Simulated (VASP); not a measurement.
# GaAs (F-43m) in VASP: notebook, part 4 of 4

VASP 6.6.1.

## 6. G0W0 quasiparticle levels, PBE

The input, POSCAR:

```
GaAs
1.0
    0.0000000000      2.8270000000      2.8270000000
    2.8270000000      0.0000000000      2.8270000000
    2.8270000000      2.8270000000      0.0000000000
Ga As
1 1
Direct
    0.0000000000      0.0000000000      0.0000000000
    0.2500000000      0.2500000000      0.2500000000
```

The input, INCAR.step1:

```
SYSTEM = GaAs
ALGO = Normal
EDIFF = 1E-8
ENCUT = 500
GGA = PE
ISMEAR = 0
LASPH = .TRUE.
LCHARG = .FALSE.
LREAL = .FALSE.
LWAVE = .TRUE.
NELM = 100
PREC = Accurate
SIGMA = 0.01
```

The input, INCAR.step2:

```
SYSTEM = GaAs
ALGO = Exact
EDIFF = 1E-8
ENCUT = 500
GGA = PE
ISMEAR = 0
ISTART = 1
LASPH = .TRUE.
LCHARG = .FALSE.
LOPTICS = .TRUE.
LREAL = .FALSE.
LWAVE = .TRUE.
NBANDS = 869
NELM = 1
PREC = Accurate
SIGMA = 0.01
```

The input, INCAR.step3:

```
SYSTEM = GaAs
ALGO = EVGW0
EDIFF = 1E-8
ENCUT = 500
ENCUTGW = 200
GGA = PE
ISMEAR = 0
ISTART = 1
LASPH = .TRUE.
LCHARG = .FALSE.
LREAL = .FALSE.
LWAVE = .FALSE.
NBANDS = 869
NBANDSGW = 17
NELMGW = 1
NOMEGA = 48
PREC = Accurate
PRECFOCK = Fast
SIGMA = 0.01
```

The input, KPOINTS:

```
k-points
0
G
  2 2 2
  0 0 0
```

Potentials or basis: VASP PAW PBE potentials, release 64 (Ga_d_GW, As_GW).

Started as:

```
$ cat potpaw_PBE.64/Ga_d_GW/POTCAR potpaw_PBE.64/As_GW/POTCAR > POTCAR
$ cp INCAR.step1 INCAR
$ mpirun -np 1 vasp_std > vasp.out
$ cp INCAR.step2 INCAR
$ mpirun -np 1 vasp_std > vasp.out
$ cp INCAR.step3 INCAR
$ mpirun -np 1 vasp_std > vasp.out
```

OUTCAR:

```text
SYSTEM = GaAs
   EDIFF = 1E-8
   ENCUT = 500
   ENCUTGW = 200
   GGA = PE
   ISMEAR = 0
   ISTART = 1
   LASPH = .TRUE.
   LREAL = .FALSE.
   NELMGW = 1
   PREC = Accurate
   PRECFOCK = Fast

 ion  position               nearest neighbor table
   1  0.000  0.000  0.000-   2 2.45   2 2.45   2 2.45   2 2.45
   2  0.250  0.250  0.250-   1 2.45   1 2.45   1 2.45   1 2.45

  LATTYP: Found a face centered cubic cell.
 ALAT       =     5.6540000000

  Lattice vectors:

 A1 = (   0.0000000000,   2.8270000000,   2.8270000000)
 A2 = (   2.8270000000,   0.0000000000,   2.8270000000)
 A3 = (   2.8270000000,   2.8270000000,   0.0000000000)

Analysis of symmetry for initial positions (statically):
=====================================================================
 Subroutine PRICEL returns:
 Original cell was already a primitive cell.

[... 121 lines left out ...]
  Fermi-wavevector in a.u.,A,eV,Ry     =   1.204564  2.276296 19.741704  1.450974
  Thomas-Fermi vector in A             =   2.340285
   LORBIT       =      0    0 simple, 1 ext, 2 COOP (PROOUT), +10 PAW based schemes
   GGA     = PE    functional components
   LHFCALC =     T    Hartree Fock is set to
   PRECFOCK=fast      Normal, Fast or Accurate (Low or Medium for compatibility)
   ENCUT4O =  -1.0   cutoff for four orbital integrals eV
   NKREDX  =     1    reduce k-point grid by
   NKREDY  =     1    reduce k-point grid by
   NKREDZ  =     1    reduce k-point grid by
   AEXX    =    1.0000 exact exchange contribution
   HFSCREEN=    0.0000 screening length (either q_TF or 0.3 A-1)
   HFSCREENC=   0.0000 screening length for correlation (either q_TF or 0.3 A-1)
   ENCUTFOCK=  -1.0 apply spherical cutoff to Coloumb kernel
   IVDW    =     0    specifies the selected vdW correction
   LEPSILON=     F    determine dielectric tensor
   LRPA    =     F    only Hartree local field effects (RPA)
   LRPAFORCE           =     F    calculate RPA forces
   ENCUTGW             = 200.0    cutoff for response function in eV
   ENCUTGWSOFT         = 160.0    soft cutoff for Coulomb kernel in GW response function in eV
   ENCUTLF             =  -1.0    cutoff for local field effects
   NELMGW              =     1    number of iterations in solving QP/BSE equation
   NELMHF              =     1    number of iterations in the inner HF iteration
   NKREDLFX            =     1    NKREDLFY  =   1   NKREDLFZ  =   1
 non-spin polarized calculation
 Gauss-broadening in eV      SIGMA  =   0.01
  energy-cutoff  :      500.00
  volume of cell :       45.19
 maximum number of plane-waves:      1162
 NGX is ok and might be reduce to    30
  NGX = 16; NGY = 16; NGZ = 16
   NGX = 15   NGY = 15   NGZ = 15
 maximum number of plane-waves:       302

 QP shifts <psi_nk| G(iteration)W_0 |psi_nk>: iteration 1
 for sc-GW calculations column KS-energies equals QP-energies in previous step
 and V_xc(KS)=  KS-energies - (<T + V_ion + V_H > + <T+V_H+V_ion>^1  + <V_x>^1)

 k-point   1 :       0.0000    0.0000    0.0000
  band No.  KS-energies  QP-energies   sigma(KS)   V_xc(KS)     V^pw_x(r,r')   Z            occupation Imag(sigma)

      1     -10.9831     -13.1087     -24.7519     -21.7209     -35.1174       0.7013       2.0000       0.3593
      2     -10.9831     -13.1087     -24.7519     -21.7209     -35.1174       0.7013       2.0000       0.3593
      3     -10.9831     -13.1087     -24.7519     -21.7209     -35.1174       0.7013       2.0000       0.3593
      4     -10.9140     -13.0445     -24.8467     -21.8066     -35.1690       0.7008       2.0000       0.3327
      5     -10.9140     -13.0445     -24.8467     -21.8066     -35.1690       0.7008       2.0000       0.3327
      6      -8.5475      -9.1334     -11.9573     -11.1117     -17.9481       0.6929       2.0000       1.0137
[... 38 lines left out ...]
      3     -10.9356     -13.0814     -24.8639     -21.8217     -35.2430       0.7054       2.0000       0.3509
      4     -10.9356     -13.0814     -24.8639     -21.8217     -35.2430       0.7054       2.0000       0.3509
      5     -10.9016     -13.0481     -24.8712     -21.8327     -35.1994       0.7064       2.0000       0.3287
      6      -5.9534      -6.7109     -13.3111     -12.3012     -18.3976       0.7501       2.0000       0.7761
[... 9 lines left out ...]
     16      17.4167      17.2239      -9.7516      -9.5061      -3.5826       0.7852       0.0000      -0.3985
     17      17.4407      17.1847     -10.1617      -9.8461      -4.2570       0.8111       0.0000      -0.4127
```

OUTCAR.step2:

```text
SYSTEM = GaAs
   EDIFF = 1E-8
   ENCUT = 500
   GGA = PE
[... 605 lines left out ...]
  --------------------------------------------------------------------------------------------------------------
     0.00000  -670.14645  -670.14645  -670.14645    -0.00000    -0.00000    -0.00000
     5.02896   -20.80525   -20.80525   -20.80525    -0.00000    -0.00000    -0.00000
    10.05793    -6.78663    -6.78663    -6.78663     0.00000     0.00000     0.00000
    15.08689    -2.31870    -2.31870    -2.31870     0.00000     0.00000     0.00000
    20.11586    -1.13271    -1.13271    -1.13271     0.00000     0.00000     0.00000
    25.14482    -0.13201    -0.13201    -0.13201     0.00000     0.00000     0.00000
[... 92 lines left out ...]
   492.83848     0.99591     0.99591     0.99591     0.00000     0.00000     0.00000
   497.86744     0.99599     0.99599     0.99599     0.00000     0.00000     0.00000
```

It took 3.3 min on 1 thread of Intel Xeon 8259CL, shared host; peak memory 0.4 GiB.

What came out:

```
Quasiparticle gap                                   : 1.45 eV
Least direct quasiparticle gap                      : 1.45 eV
Band gap of the starting levels on the mesh         : 0.44 eV
Least direct gap of the starting levels on the mesh : 0.44 eV
```

Caveat: the k points lie up to 0.96 Å⁻¹ apart; screening cutoff and mesh are small and nothing is extrapolated, so the quasiparticle values aren't converged.

## 7. G0W0 quasiparticle levels, PBE

POSCAR is that of step 6.

The input, INCAR.step1:

```
PREC = Accurate
ENCUT = 500
EDIFF = 1E-8
ISMEAR = 0
SIGMA = 0.01
LREAL = F
LASPH = T
NELM = 80
ALGO = Normal
LWAVE = T
LCHARG = F
GGA = PE
```

The input, INCAR.step2:

```
PREC = Accurate
ENCUT = 500
EDIFF = 1E-8
ISMEAR = 0
SIGMA = 0.01
LREAL = F
LASPH = T
NELM = 1
ALGO = Exact
LWAVE = T
LCHARG = F
GGA = PE
NBANDS = 45
LOPTICS = T
ISTART = 1
```

The input, INCAR.step3:

```
PREC = Accurate
ENCUT = 500
EDIFF = 1E-8
ISMEAR = 0
SIGMA = 0.01
LREAL = F
LASPH = T
ALGO = EVGW0
LWAVE = F
LCHARG = F
GGA = PE
NELMGW = 1
NBANDS = 45
ENCUTGW = 100.0
NOMEGA = 48
PRECFOCK = Fast
ISTART = 1
NBANDSGW = 17
```

The input, KPOINTS:

```
regular mesh
0
Gamma
  2 2 2
```

Potentials or basis: VASP PAW PBE potentials, release 64 (Ga_d_GW, As_GW).

Started as:

```
$ cat potpaw_PBE.64/Ga_d_GW/POTCAR potpaw_PBE.64/As_GW/POTCAR > POTCAR
$ cp INCAR.step1 INCAR
$ mpirun -np 1 vasp_std > vasp.out
$ cp INCAR.step2 INCAR
$ mpirun -np 1 vasp_std > vasp.out
$ cp INCAR.step3 INCAR
$ mpirun -np 1 vasp_std > vasp.out
```

OUTCAR:

```text
PREC = Accurate
   ENCUT = 500
   EDIFF = 1E-8
   ISMEAR = 0
   LREAL = F
   LASPH = T
   GGA = PE
   NELMGW = 1
   ENCUTGW = 100.0
   PRECFOCK = Fast
   ISTART = 1

 ion  position               nearest neighbor table
   1  0.000  0.000  0.000-   2 2.45   2 2.45   2 2.45   2 2.45
   2  0.250  0.250  0.250-   1 2.45   1 2.45   1 2.45   1 2.45

  LATTYP: Found a face centered cubic cell.
 ALAT       =     5.6540000000

  Lattice vectors:

 A1 = (   0.0000000000,   2.8270000000,   2.8270000000)
 A2 = (   2.8270000000,   0.0000000000,   2.8270000000)
 A3 = (   2.8270000000,   2.8270000000,   0.0000000000)

Analysis of symmetry for initial positions (statically):
=====================================================================
 Subroutine PRICEL returns:
 Original cell was already a primitive cell.

 Routine SETGRP: Setting up the symmetry group for a
 face centered cubic supercell.

 Subroutine GETGRP returns: Found 24 space group operations
 (whereof 24 operations were pure point group operations)
 out of a pool of 48 trial point group operations.

The static configuration has the point symmetry T_d .

Analysis of symmetry for dynamics (positions and initial velocities):
=====================================================================
 Subroutine PRICEL returns:
 Original cell was already a primitive cell.

 Routine SETGRP: Setting up the symmetry group for a
 face centered cubic supercell.

 Subroutine GETGRP returns: Found 24 space group operations
 (whereof 24 operations were pure point group operations)
[... 72 lines left out ...]
   ISTART =      1    job   : 0-new  1-cont  2-samecut
   ICHARG =      0    charge: 1-file 2-atom 10-const
   ISPIN  =      1    spin polarized calculation?
   LNONCOLLINEAR =      F non collinear calculations
   LSORBIT =      F    spin-orbit coupling
   LASPH  =      T    aspherical Exc in radial PAW
   ENCUT  =  500.0 eV  36.75 Ry    6.06 a.u.   7.29  7.29  7.29*2*pi/ulx,y,z
   NELM   =     60;   NELMIN=  2; NELMDL=  0     # of ELM steps
   EDIFF  = 0.1E-07   stopping-criterion for ELM
   LREAL  =      F    real-space projection
   EDIFFG = 0.1E-06   stopping-criterion for IOM
   NSW    =      0    number of steps for IOM
   IBRION =     -1    ionic relax: 0-MD 1-quasi-New 2-CG
   NFREE  =      0    steps in history (QN), initial steepest desc. (CG)
   ISIF   =      0    stress and relaxation
   ISYM   =      3    0-nonsym 1-usesym 2-fastsym
   POTIM  = 0.5000    time-step for ionic-motion
   TEBEG  =    0.0;   TEEND  =   0.0 temperature during run
   PSTRESS=    0.0 pullay stress
   NELECT =      18.0000    total number of electrons
   NUPDOWN=      -1.0000    fix difference up-down
   EMIN   =  10.00;   EMAX   =-10.00  energy-range for DOS
   EFERMI =   0.00;   METHOD = LEGACY
   ISMEAR =     0;   SIGMA  =   0.01  broadening in eV -4-tet -1-fermi 0-gaus
   EFERMI_NEDOS =   21; number of points for ismear=-14 and -15
   IALGO  =     38    algorithm
   IMIX   =      4    mixing-type and parameters
     AMIX     =   0.40;   BMIX     =  1.00
     AMIX_MAG =   1.60;   BMIX_MAG =  1.00
  volume/ion in A,a.u.               =      22.59       152.47
  Fermi-wavevector in a.u.,A,eV,Ry     =   1.204564  2.276296 19.741704  1.450974
  Thomas-Fermi vector in A             =   2.340285
   LORBIT       =      0    0 simple, 1 ext, 2 COOP (PROOUT), +10 PAW based schemes
   GGA     = PE    functional components
   LHFCALC =     T    Hartree Fock is set to
   PRECFOCK=fast      Normal, Fast or Accurate (Low or Medium for compatibility)
   ENCUT4O =  -1.0   cutoff for four orbital integrals eV
   NKREDX  =     1    reduce k-point grid by
   NKREDY  =     1    reduce k-point grid by
   NKREDZ  =     1    reduce k-point grid by
   AEXX    =    1.0000 exact exchange contribution
   HFSCREEN=    0.0000 screening length (either q_TF or 0.3 A-1)
   HFSCREENC=   0.0000 screening length for correlation (either q_TF or 0.3 A-1)
   ENCUTFOCK=  -1.0 apply spherical cutoff to Coloumb kernel
   IVDW    =     0    specifies the selected vdW correction
   LEPSILON=     F    determine dielectric tensor
   LRPA    =     F    only Hartree local field effects (RPA)
   LRPAFORCE           =     F    calculate RPA forces
   ENCUTGW             = 100.0    cutoff for response function in eV
   ENCUTGWSOFT         =  80.0    soft cutoff for Coulomb kernel in GW response function in eV
   ENCUTLF             =  -1.0    cutoff for local field effects
   NELMGW              =     1    number of iterations in solving QP/BSE equation
   NELMHF              =     1    number of iterations in the inner HF iteration
   NKREDLFX            =     1    NKREDLFY  =   1   NKREDLFZ  =   1
 non-spin polarized calculation
 Gauss-broadening in eV      SIGMA  =   0.01
  energy-cutoff  :      500.00
  volume of cell :       45.19
 maximum number of plane-waves:      1162
 NGX is ok and might be reduce to    30
  NGX = 16; NGY = 16; NGZ = 16
   NGX = 15   NGY = 15   NGZ = 15
 maximum number of plane-waves:       113
 NGX is ok and might be reduce to    14

 QP shifts <psi_nk| G(iteration)W_0 |psi_nk>: iteration 1
 for sc-GW calculations column KS-energies equals QP-energies in previous step
 and V_xc(KS)=  KS-energies - (<T + V_ion + V_H > + <T+V_H+V_ion>^1  + <V_x>^1)

 k-point   1 :       0.0000    0.0000    0.0000
  band No.  KS-energies  QP-energies   sigma(KS)   V_xc(KS)     V^pw_x(r,r')   Z            occupation Imag(sigma)

      1     -10.9831     -13.7806     -25.6818     -21.7209     -35.1174       0.7063       2.0000       0.3235
      2     -10.9831     -13.7806     -25.6818     -21.7209     -35.1174       0.7063       2.0000       0.3235
      3     -10.9831     -13.7806     -25.6818     -21.7209     -35.1174       0.7063       2.0000       0.3235
      4     -10.9140     -13.7187     -25.7742     -21.8066     -35.1690       0.7069       2.0000       0.2942
      5     -10.9140     -13.7187     -25.7742     -21.8066     -35.1690       0.7069       2.0000       0.2942
      6      -8.5475      -8.7128     -11.3546     -11.1117     -17.9481       0.6808       2.0000       1.0432
[... 38 lines left out ...]
      3     -10.9356     -13.7672     -25.8065     -21.8217     -35.2430       0.7106       2.0000       0.3149
      4     -10.9356     -13.7672     -25.8065     -21.8217     -35.2430       0.7106       2.0000       0.3149
      5     -10.9016     -13.7246     -25.7991     -21.8327     -35.1994       0.7117       2.0000       0.2919
      6      -5.9534      -6.2789     -12.7376     -12.3012     -18.3976       0.7460       2.0000       0.7659
[... 9 lines left out ...]
     16      17.4167      17.7909      -9.0353      -9.5061      -3.5826       0.7948       0.0000      -0.4209
     17      17.4407      17.7496      -9.4682      -9.8461      -4.2570       0.8175       0.0000      -0.4334
```

Run time: 28 s. Hardware: 1 thread of Intel Xeon Platinum 8488C (Sapphire Rapids), shared host; peak memory 0.28 GiB.

What came out:

```
Quasiparticle gap                                   : 1.37 eV
Least direct quasiparticle gap                      : 1.48 eV
Band gap of the starting levels on the mesh         : 0.44 eV
Least direct gap of the starting levels on the mesh : 0.44 eV
```

Caveat: the k points lie up to 0.96 Å⁻¹ apart; screening cutoff and mesh are small and nothing is extrapolated, so the quasiparticle values aren't converged.

A closer look at the VASP input:

There is a warning in the output of some of the VASP runs behind these results:

```
Automatic setting of frequency mesh for GW failed. Frequency mesh
properly not suitable for determining QP energies. Consider
increasing number of kpoints.
```

The frequency grid is too coarse. The warning speaks of k-points, but it appears when OMEGAMAX/NOMEGA is more than about half the Kohn–Sham gap, and a denser frequency grid ends it on the same k mesh.

The runs in the next table were repeated with the change shown and all else as before, and then once more to test whether that is enough. The warning no longer appears. No other runs are compared here.

| run | change | quantity | first run | second run | third run |
| --- | --- | --- | --- | --- | --- |
| GaAs, PBE, 2×2×2 mesh, NBANDS 869, ENCUTGW 200 | NOMEGA 48 → 160, OMEGAMAX default → 30, then NOMEGA 256 | quasiparticle gap (eV) | 1.45 | 1.39 | 1.52 |
| GaAs, PBE, 2×2×2 mesh, NBANDS 45, ENCUTGW 100 | NOMEGA 48 → 160, OMEGAMAX default → 30, then NOMEGA 256 | quasiparticle gap (eV) | 1.37 | 1.35 | 1.34 |

The first change moves the values by up to 0.06 eV, and the next by up to 0.13 eV, which is a guide to the uncertainty that this setting still leaves. The k mesh, the bands and the response cutoff are unchanged, so this says nothing about their convergence.

All runs used VASP 6.6.1, the later ones in a build with local bug fixes that don't change this comparison. The second runs took 23 s to 84 s each on one core of an Intel Xeon, on a shared host.
